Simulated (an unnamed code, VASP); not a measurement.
## SiTe2: VASP beside the unnamed code

Wanted: the spread between two codes on one cell, functional and k mesh. Of the first pair: The structure shown is the start of the unnamed-code relaxation below; VASP solves that cell, so the two are compared at the walk's first step.

Calculated with the unnamed code; plane waves, with VASP 6.6.1 beside it; single point at LDA.

**1. Starting point**

The cell holds 3 atoms: 1 Si and 2 Te. Its edges and angles: a = 3.680 Å, b = 3.680 Å, c = 30.424 Å, α = 90.0°, β = 90.0°, γ = 120.0°. Vacuum lies along c. The height across the vacuum is the one that the program set for its solve, not the one typed.

**2. The unnamed code: relaxation, LDA**

The unnamed code runs on its default PAW (the set named soft_2) files.

The two programs are compared at the cell with which this relaxation starts, whose forces are those of its first step.

input.yaml reads:

```yaml
crystal:
  lattice:
    - [3.68, 0.0, 0.0]
    - [-1.84, 3.18697, 0.0]
    - [0.0, 0.0, 20.0]
  atoms:
    - { symbol: Si, position: [0.0, 0.0, 0.5] }
    - { symbol: Te, position: [0.333333, 0.666667, 0.5828] }
    - { symbol: Te, position: [0.666667, 0.333333, 0.4172] }
  periodic: [true, true, false]
kpoints:
  mp_grid: { grid: [15, 15, 1] }
hamiltonian:
  xc: lda
scf:
  occupations: { method: gaussian, width: 0.1 }
output:
  forces: true
  stress: true
  eigenvalues: true
  write_density: true
  write_potential: true
  elf: true
  volumetric_format: npy
relax:
  adjacent_minimum: "off"
  f_tol: 0.005
  max_steps: 80
  cell: { stress_2d_tol: 0.02 }
```

Started as:

```console
$ dft run input.yaml --threads 8 --pin off --max-ram 14336MiB --backend cpu --events-out ev --progress --plain --runs-dir out
```

Numbers of over 12 decimals in the logs are rounded to 6 here.

Output:

```text
Warning: crystal.periodic: the lattice vector that does not repeat stood 0.000° off the slab's normal, 20.000 Å along it as the deck builds it. The run solves the slab on a vector along the normal, 30.424 Å long, with every atom where it was (on the deck's vector they left 16.69 Å outside them, and the widest stretch free of ions among them is 1.66 Å). A fractional position that the run reports is one of the run's ce [...]
Warning: the atoms were moved onto the symmetric positions of the space group found under crystal.symmetry.tolerance 1.0e-5 (fractional; no operation is sought that the atoms, as they stand in a round, miss by more than twice it, and no atom is moved by as much as it), and the run uses the moved positions. Before a round's move an operation carried an atom to 3.68e-6 Å from where it should land, the largest such dist [...]
[...]
Crystal: 3 atoms, lattice volume = 363.696 Å³
Basis set: ecut = 420 eV, 7145 PW (Γ)
iter 1 solved again at ethr=1.16e-8 eV; its pass at ethr=3.10e-3 eV (dr2=4.16e-6 eV) is discarded
SCF iter   1: F=—  HF=-14262.821540 eV  |F-HF|=—  |Δ(HF+E_count)|=         —  Δρ=1.83e-5  dr2=4.61e-6  ethr=1.16e-8  ⟨swp⟩=3.2  Hψ=4416  notcnv=0
preconditioner: auto → LDOS  [metal: Δε(μ)=0.024 eV  Ē_g=8.592 eV  σ=0.100 eV  W_gap=0.13  n_scr=16 (ndim 8)  ℏωp=7.8 eV  f_vac=0.750  D(μ)=1.58/eV (n_scr^D=8)  β→1.0]
SCF iter   2: F=—  HF=-14262.821537 eV  |F-HF|=—  |Δ(HF+E_count)|=   3.11e-6  Δρ=8.75e-6  dr2=1.13e-6  ethr=1.16e-8  ⟨swp⟩=3.7  Hψ=1164  notcnv=0
SCF iter   3: F=—  HF=-14262.821574 eV  |F-HF|=—  |Δ(HF+E_count)|=   3.75e-5  Δρ=3.95e-6  dr2=1.20e-7  ethr=3.15e-9  ⟨swp⟩=2.6  Hψ=1055  notcnv=0
SCF iter   4: F=-14262.821574 eV  HF=-14262.821574 eV  |F-HF|=1.96e-9  |Δ(HF+E_count)|=   1.50e-8  Δρ=4.58e-7  dr2=1.01e-9  ethr=8.75e-12  ⟨swp⟩=13.9  Hψ=6560  notcnv=0
SCF 5 converged in 4 iterations: F = -14262.821574 eV  dr2 = 1.01e-9
relax step   5: F+E_penalty+E_count = -14262.82157427 eV  Δ(F+E_penalty+E_count) = -5.153e-7 eV  max|allowed force component| = 4.432e-5 eV/Å  Δτ_max = 0.0003 Å  P = +0.003 N/m  Ω = 363.696 Å³  energy of the carried Pulay correction = -3.880e-4 eV  fix = [c, alpha, beta]  reactions: c +0.000 N/m  (4 SCF iters, dr2 threshold 3.15e-9 eV, accepted)
Initial wavefunctions: pseudopotential atomic-orbital guess (no wavefunctions were taken with the density)
iter 1 solved again at ethr=1.16e-6 eV; its pass at ethr=3.10e-3 eV (dr2=4.17e-4 eV) is discarded
SCF iter   1: F=—  HF=-14262.820789 eV  |F-HF|=—  |Δ(HF+E_count)|=         —  Δρ=8.05e-5  dr2=5.88e-7  ethr=1.16e-6  ⟨swp⟩=5.0  Hψ=6931  notcnv=0
eigensolver tolerance schedule: the retry pair's looser diagonalisation over-reported the residual by 707.68 of it (diagonalisation noise at 0.36 of the residual, at the tolerance the schedule requests for it); recorded, not acted on — ethr = c·dr2/N_el stays at c = 1.0e-1
SCF iter   2: F=—  HF=-14262.821974 eV  |F-HF|=—  |Δ(HF+E_count)|=   1.19e-3  Δρ=3.23e-6  dr2=8.69e-8  ethr=1.63e-9  ⟨swp⟩=4.7  Hψ=1635  notcnv=0
SCF iter   3: F=—  HF=-14262.821970 eV  |F-HF|=—  |Δ(HF+E_count)|=   3.33e-6  Δρ=1.57e-6  dr2=1.18e-8  ethr=2.41e-10  ⟨swp⟩=2.9  Hψ=1219  notcnv=0
SCF iter   4: F=—  HF=-14262.821974 eV  |F-HF|=—  |Δ(HF+E_count)|=   3.18e-6  Δρ=4.57e-7  dr2=1.07e-9  ethr=3.27e-11  ⟨swp⟩=3.0  Hψ=1315  notcnv=0
SCF iter   5: F=—  HF=-14262.821974 eV  |F-HF|=—  |Δ(HF+E_count)|=   1.11e-7  Δρ=1.86e-7  dr2=1.52e-10  ethr=2.98e-12  ⟨swp⟩=3.3  Hψ=1334  notcnv=0
SCF iter   6: F=—  HF=-14262.821974 eV  |F-HF|=—  |Δ(HF+E_count)|=   2.65e-8  Δρ=5.33e-8  dr2=8.84e-12  ethr=1.00e-12  ⟨swp⟩=2.9  Hψ=1256  notcnv=0
SCF iter   7: F=-14262.821974 eV  HF=-14262.821974 eV  |F-HF|=2.29e-10  |Δ(HF+E_count)|=   3.60e-9  Δρ=1.49e-8  dr2=1.40e-12  ethr=1.00e-12  ⟨swp⟩=12.6  Hψ=4034  notcnv=0
SCF 6 converged in 7 iterations: F = -14262.821974 eV  dr2 = 1.40e-12
relax step   6: F+E_penalty+E_count = -14262.82197364 eV  Δ(F+E_penalty+E_count) = -3.994e-4 eV  max|allowed force component| = 4.036e-6 eV/Å  Δτ_max = 0.0000 Å  P = +0.004 N/m  Ω = 363.696 Å³  fix = [c, alpha, beta]  reactions: c +0.000 N/m  stress off target by 4.09e-3 N/m on what of the cell is left free  SCF on the basis re-selected at this cell (its energy is not comparable with the rows above)  (7 SCF iters)
basis re-selected at this cell: Δ(F+E_penalty+E_count) = -3.994e-4 eV, ΔP = +0.002 N/m vs the last step (what re-selecting the basis moved, of the pressure what is left beyond the Pulay correction that the steps carried, after the strain that the cell walked since its last selection, with what the two solves' SCF thresholds leave and, on support functions, any second-order correction that the steps lacked; it is no m [...]
WARN: The output density's exchange-correlation potential varies sharply where the density is thin. Do not read a vacuum level from v_tot or v_xc, or from such a field of the output density. On a cell that repeats whose density bears no net charge and no dipole along the vacuum's axis use v_es (v_loc + v_h of the components); under efield.dipole_correction with no amplitude use v_es + v_field, which holds any externa [...]
SCF converged after 7 iterations
Free energy (F): -14262.821974 eV
Harris-Foulkes:  -14262.821974 eV  (|F-HF|=2.29e-10)
Internal energy: -14262.814065 eV  (E = F + TS)
E sigma→0 (E₀):  -14262.818019 eV
Entropy (-TS):   -0.007909 eV (-2.636 meV/atom)
Fermi energy:    -5.030241 eV
--- Per-component energies (eV) ---
  E_band       = -997.713541
  E_kinetic    = 406.404557
  E_local      = -59021.875560  (includes V_loc(G=0)·N_el)
  E_nonlocal   = -583.520034
  E_hartree    = 29613.723240
  E_xc         = -303.409642
  E_vxc        = -258.066489  (∫ρ·V_xc dr)
  E_paw        = -9506.068094  (= ΣΔE_a)
  E_vpaw       = -768.101959  (= ΣTr[D̂ρ^β])
  E_aug_tail   = -0.000400  (compensation charges beyond the density's cutoff)
  E_ewald      = 25130.490215
  E_core_change = 1.441653  (= ΣΔE_core)
  E_smearing   = -0.007909  (= −TS)
  E_closure    = -0.000000  (closes the sum)
  Σ components = -14262.821974   (vs F -14262.821974, Δ=0.00e0)
--- Forces (eV/Å), atoms counted from 1 ---
  atom   1  Si    -0.00000000     0.00000000     0.00000000
  atom   2  Te    -0.00000000    -0.00000000     0.00000404
  atom   3  Te    -0.00000000     0.00000000    -0.00000404
  max |Σ_I F_I| component: 2.60e-18 eV/Å
--- 2D stress c σ (N/m, compression-positive) ---
        0.004088       0.000000      -0.000000
        0.000000       0.004088       0.000000
       -0.000000       0.000000       0.000000
  P = ½ c Tr σ = 0.0041 N/m
--- Band table (eV; the first three rows and the last of 27) ---
  k-point 0: bands = ["-41.5928", "-41.5928", "-41.5923", "-41.5923", "-41.5496", "-41.5496", "-41.5469", "-41.5469", "-41.5374", "-41.5358", "-18.7797", "-16.9129", "-11.2849", "-7.0927", "-5.5148", "-5.5148", "-4.9236", "-4.9236", "-3.4984", "-1.7743", "-1.6171", "-1.6171"]
  k-point 1: bands = ["-41.5928", "-41.5923", "-41.5923", "-41.5919", "-41.5498", "-41.5497", "-41.5471", "-41.5469", "-41.5372", "-41.5355", "-18.7225", "-16.8682", "-11.2598", "-7.0587", "-6.2212", "-5.7969", "-5.2468", "-4.7815", "-3.0755", "-1.8606 (-1.8606°)", "-1.5468", "-1.3423"]
  k-point 2: bands = ["-41.5929", "-41.5923", "-41.5910", "-41.5905", "-41.5504", "-41.5500", "-41.5477", "-41.5470", "-41.5364", "-41.5348", "-18.5519", "-16.7376", "-11.2031", "-7.4036", "-6.9569", "-6.2758", "-6.0486", "-4.7123", "-2.9518", "-1.9212", "-1.3123", "-0.7396"]
  k-point 26: bands = ["-41.5874", "-41.5865", "-41.5859", "-41.5859", "-41.5539", "-41.5514", "-41.5514", "-41.5488", "-41.5299", "-41.5299", "-15.7785", "-15.7785", "-13.2949", "-9.6913", "-9.6913", "-9.5341", "-6.5326", "-6.5326", "-4.4324", "-0.9584", "-0.9584", "-0.4122"]
  ° read free of the cell's end (the report's vacuum.weakly_bound_levels)
--- Relaxed structure (5 steps of the walk, 4 accepted, 1 SCFs on fresh bases) ---
  F+E_penalty+E_count = -14262.82197364 eV   max|allowed force component| = 4.036e-6 eV/Å   (the final SCF, on the basis selected at the relaxed cell)
  cell:  # Å, volume = 363.6955 Å³
    - [3.715314, 0, 0]
    - [-1.857657, 3.217556, 0]
    - [0, 0, 30.424]
  atoms:
    - { symbol: Si, position: [0, 0, 0.328688] }
    - { symbol: Te, position: [0.333333, 0.666667, 0.381598] }
    - { symbol: Te, position: [0.666667, 0.333333, 0.275778] }
```

The job ended after 14 s (8 threads of Arm Neoverse V1, shared host; peak memory 0.95 GiB).

Reading the cycles: dr2 is the Hartree energy of the density residual (eV), the measure of convergence; HF is the Harris–Foulkes estimate of the energy, which meets the free energy F at convergence.

**3. VASP: single point, LDA, start cell, pair 1**

The same cell, functional (in two slightly different forms), mesh and smearing now go to VASP, with its own data sets.

Lines of VASP's logs that name or quote its potential files are left out.

INCAR reads:

```
SYSTEM = SiTe2
PREC = Accurate
ENCUT = 400
EDIFF = 1E-06
NELM = 120
ISMEAR = 0
SIGMA = 0.1
LREAL = .FALSE.
ALGO = Normal
GGA = CA
NBANDS = 14
LORBIT = 11
LWAVE = .FALSE.
LCHARG = .FALSE.
ISIF = 2
LDIPOL = .TRUE.
IDIPOL = 3
DIPOL = 0.5 0.5 0.329
LVHAR = .TRUE.
LASPH = .TRUE.
GGA_COMPAT = .FALSE.
NELMDL = -8
KPAR = 2
```

POSCAR reads:

```
SiTe2
1.0
    3.6799980000      0.0000000000      0.0000000000
   -1.8399990000      3.1869720000      0.0000000000
    0.0000000000      0.0000000000     30.4240000000
Si Te
1 2
Direct
    0.0000000000      0.0000000000      0.3286878780
    0.3333333333      0.6666666667      0.3831185906
    0.6666666667      0.3333333333      0.2742571654
```

KPOINTS reads:

```
Automatic mesh
0
Gamma
15 15 1
0 0 0
```

Potentials, in the order of the species: Si and Te (LDA family, release 64).

Started as:

```console
$ mpirun -np 2 vasp_std
```

Output:

```text
[banner, memory and clock lines left out]
running    2 mpi-ranks, on    1 nodes
 distrk:  each k-point on    1 cores,    2 groups
 distr:  one band on    1 cores,    1 groups

 POSCAR found type information on POSCAR SiTe
 POSCAR found :  2 types and       3 ions
 LDA part: xc-table for (Slater(with rela. corr.)+CA(PZ))
 , standard interpolation
 POSCAR, INCAR and KPOINTS ok, starting setup
 FFT: planning ... GRIDC
 FFT: planning ... GRID_SOFT
 FFT: planning ... GRID
 WAVECAR not read
 entering main loop
       N       E                     dE             d eps       ncg     rms          rms(c)
DAV:   1     0.944141771683E+02    0.94414E+02   -0.38582E+03   764   0.615E+02
DAV:   2    -0.444357279005E+01   -0.98858E+02   -0.92992E+02  1298   0.122E+02
DAV:   3    -0.131977582154E+02   -0.87542E+01   -0.86217E+01  1028   0.447E+01
DAV:   4    -0.134528965762E+02   -0.25514E+00   -0.25437E+00  1004   0.966E+00
DAV:   5    -0.134632616863E+02   -0.10365E-01   -0.10364E-01  1266   0.202E+00
DAV:   6    -0.134633620438E+02   -0.10036E-03   -0.10036E-03  1100   0.168E-01
DAV:   7    -0.134633663445E+02   -0.43007E-05   -0.43010E-05  1246   0.314E-02
DAV:   8    -0.134633664302E+02   -0.85747E-07   -0.85497E-07   932   0.346E-03    0.980E+00
DAV:   9    -0.133432553294E+02    0.12011E+00   -0.11386E-01   954   0.232E+00    0.528E+00
DAV:  10    -0.133105296644E+02    0.32726E-01   -0.74397E-02  1014   0.153E+00    0.589E-01
DAV:  11    -0.133099532531E+02    0.57641E-03   -0.79579E-03   978   0.560E-01    0.292E-01
DAV:  12    -0.133099456073E+02    0.76459E-05   -0.81194E-04  1220   0.167E-01    0.163E-01
DAV:  13    -0.133101879704E+02   -0.24236E-03   -0.43959E-04   942   0.112E-01    0.750E-02
DAV:  14    -0.133102337026E+02   -0.45732E-04   -0.54140E-05   954   0.468E-02    0.261E-02
[...]
DAV:  18    -0.133109457552E+02   -0.10430E-03   -0.57944E-06   942   0.775E-03    0.285E-03
DAV:  19    -0.133109835120E+02   -0.37757E-04   -0.79011E-07   878   0.329E-03    0.143E-03
DAV:  20    -0.133110202823E+02   -0.36770E-04   -0.18968E-06   840   0.376E-03    0.190E-03
DAV:  21    -0.133110287768E+02   -0.84945E-05   -0.25955E-07   798   0.155E-03    0.684E-04
DAV:  22    -0.133110312954E+02   -0.25186E-05   -0.49881E-08   822   0.757E-04    0.443E-04
DAV:  23    -0.133110339485E+02   -0.26531E-05   -0.59994E-08   708   0.686E-04    0.295E-04
DAV:  24    -0.133110350315E+02   -0.10829E-05   -0.18991E-08   774   0.418E-04    0.303E-04
DAV:  25    -0.133110353473E+02   -0.31580E-06   -0.27516E-09   804   0.184E-04
   1 F= -.13311035E+02 E0= -.13307218E+02  d E =-.763469E-02
```

OUTCAR, selected parts (step 3):

```text
ion  position               nearest neighbor table
   1  0.000  0.000  0.329-   3 2.69   2 2.69   3 2.69   2 2.69   3 2.69   2 2.69
   2  0.333  0.667  0.383-   1 2.69   1 2.69   1 2.69
   3  0.667  0.333  0.274-   1 2.69   1 2.69   1 2.69

  LATTYP: Found a hexagonal cell.
 ALAT       =     3.6799980000
 C/A-ratio  =     8.2673957975

 Subroutine GETGRP returns: Found 12 space group operations
 (whereof  6 operations were pure point group operations)

The static configuration has the point symmetry C_3v.
 The point group associated with its full space group is D_3d.

 Found     27 irreducible k-points:

   k-points           NKPTS =     27   k-points in BZ     NKDIM =     27   number of bands    NBANDS=     14

   dimension x,y,z NGX =    24 NGY =   24 NGZ =  200
   dimension x,y,z NGXF=    48 NGYF=   48 NGZF=  400

   ENCUT  =  400.0 eV  29.40 Ry    5.42 a.u.   6.00  6.00 49.61*2*pi/ulx,y,z

   NELECT =      16.0000    total number of electrons

 k-points in reciprocal lattice and weights: Automatic mesh
   0.00000000  0.00000000  0.00000000       0.004
   0.06666667  0.00000000  0.00000000       0.027
   0.13333333  0.00000000  0.00000000       0.027
   0.20000000  0.00000000  0.00000000       0.027
   0.26666667  0.00000000  0.00000000       0.027
   0.33333333  0.00000000  0.00000000       0.027
   0.40000000  0.00000000  0.00000000       0.027
   0.46666667  0.00000000  0.00000000       0.027
   0.06666667  0.06666667  0.00000000       0.027
[...]
0.33333333  0.26666667  0.00000000       0.053
   0.33333333  0.33333333  0.00000000       0.009

 dipolmoment           0.000000      0.000000      0.000003 electrons x Angstroem

 average (electrostatic) potential at core
       1 -93.9358       2 -97.4093       3 -97.4093

 E-fermi :  -2.2776

 k-point     1 :       0.0000    0.0000    0.0000
  band No.  band energies     occupation
    ...
      2     -14.3191      2.00000
      3      -8.7780      2.00000
      4      -4.6642      2.00000
      5      -2.6197      2.00000
      6      -2.6197      2.00000
      7      -2.0431      0.00091
      8      -2.0431      0.00091
      9      -0.6982      0.00000
     10       1.1180      0.00000
     11       1.1180      0.00000
    ...

 k-point     2 :       0.0667    0.0000    0.0000
  band No.  band energies     occupation
    ...
      3      -8.7471      2.00000
      4      -4.6258      2.00000
      5      -3.3409      2.00000
      6      -2.9018      2.00000
      7      -2.3912      1.89172
      8      -1.9189      0.00000
      9      -0.3040      0.00000
     10       0.8719      0.00000
     11       1.1941      0.00000
     12       1.5166      0.00000
    ...

 k-point     3 :       0.1333    0.0000    0.0000
  band No.  band energies     occupation
    ...
      3      -8.6702      2.00000
      4      -4.5947      2.00000
      5      -4.4712      2.00000
      6      -3.3854      2.00000
      7      -3.2418      2.00000
      8      -1.8882      0.00000
      9      -0.2246      0.00000
     10       0.7471      0.00000
     11       1.4340      0.00000
     12       1.9654      0.00000
    ...

  Total        0.4874073      0.4874074     -1.1308018      0.0000000      0.0000000      0.0000000
  in kB        2.1885702      2.1885705     -5.0775584      0.0000000      0.0000000      0.0000000
  external PRESSURE =      -0.2334726 kB  Pullay stress =       0.0000000 kB

  energy-cutoff  :      400.00
  volume of cell :      356.81
      direct lattice vectors                 reciprocal lattice vectors
     3.679998000  0.000000000  0.000000000     0.271739278  0.156888733  0.000000000
    -1.839999000  3.186972000  0.000000000     0.000000000  0.313777467  0.000000000
     0.000000000  0.000000000 30.424000000     0.000000000  0.000000000  0.032868788

 POSITION                                       TOTAL-FORCE (eV/Angst)
 -----------------------------------------------------------------------------------
      0.00000      0.00000     10.00000         0.000000     -0.000000      0.000000
     -0.00000      2.12465     11.65600        -0.000000      0.000000     -0.337720
      1.84000      1.06232      8.34400         0.000000     -0.000000      0.337720
 -----------------------------------------------------------------------------------
    total drift:                                0.000000     -0.000000      0.000029

  FREE ENERGIE OF THE ION-ELECTRON SYSTEM (eV)
  ---------------------------------------------------
  free  energy   TOTEN  =       -13.3110353473 eV

  energy  without entropy=      -13.3034006593  energy(sigma->0) =      -13.30721800

 vacuum level on the upper side and lower side of the slab         2.587         2.587

 total charge
# of ion       s       p       d       tot
------------------------------------------
    1        0.782   0.748   0.000   1.530
    2        1.405   1.950   0.047   3.403
    3        1.405   1.950   0.047   3.403
--------------------------------------------------
tot          3.592   4.649   0.095   8.335

[... 3 further parts left out ...]
```

The run ends at a pressure of -0.02 GPa, with forces up to 0.34 eV/Å.

**4. Differences**

Known differences besides the potentials themselves: the two LDA forms differ slightly; the unnamed code cuts the interaction across the vacuum, VASP repeats the sheet with a dipole correction; the data sets hold 36 valence electrons in the unnamed code (on its default PAW (the set named soft_2) files) and 16 in VASP; VASP's log shows a relativistic correction to its local exchange, the unnamed code's none; the unnamed code takes its cutoff from its data sets, VASP runs at 400 eV. Total energies have different zeros and are not compared.

Forces (eV/Å; atoms numbered as in POSCAR):

| atom | unnamed code x, y, z | VASP x, y, z |
| --- | --- | --- |
| Si1 | 0.000, 0.000, 0.000 | 0.000, 0.000, 0.000 |
| Te2 | 0.000, 0.000, -0.377 | 0.000, 0.000, -0.338 |
| Te3 | 0.000, 0.000, 0.377 | 0.000, 0.000, 0.338 |

The forces differ by 19 meV/Å r.m.s., which is 11.8 % of the r.m.s. force of 0.159 eV/Å (both taken over all components). With vacuum in the cell, a pressure given here is an average over mostly empty space and none of the material.

[end of part 1 of 2]

[Lines on the potential files, build, host, timing and source positions are cut from VASP's logs without a mark.]

[Logs are printed without paths, hosts, clocks, repeated set-up lines and the standing remarks that a program may print on its own settings, such as how far it seeks lower states.]

[Hosts, paths, dates, database ids (printed as entryN), source tags and the programs' standing remarks are cut or masked in the printed files.]
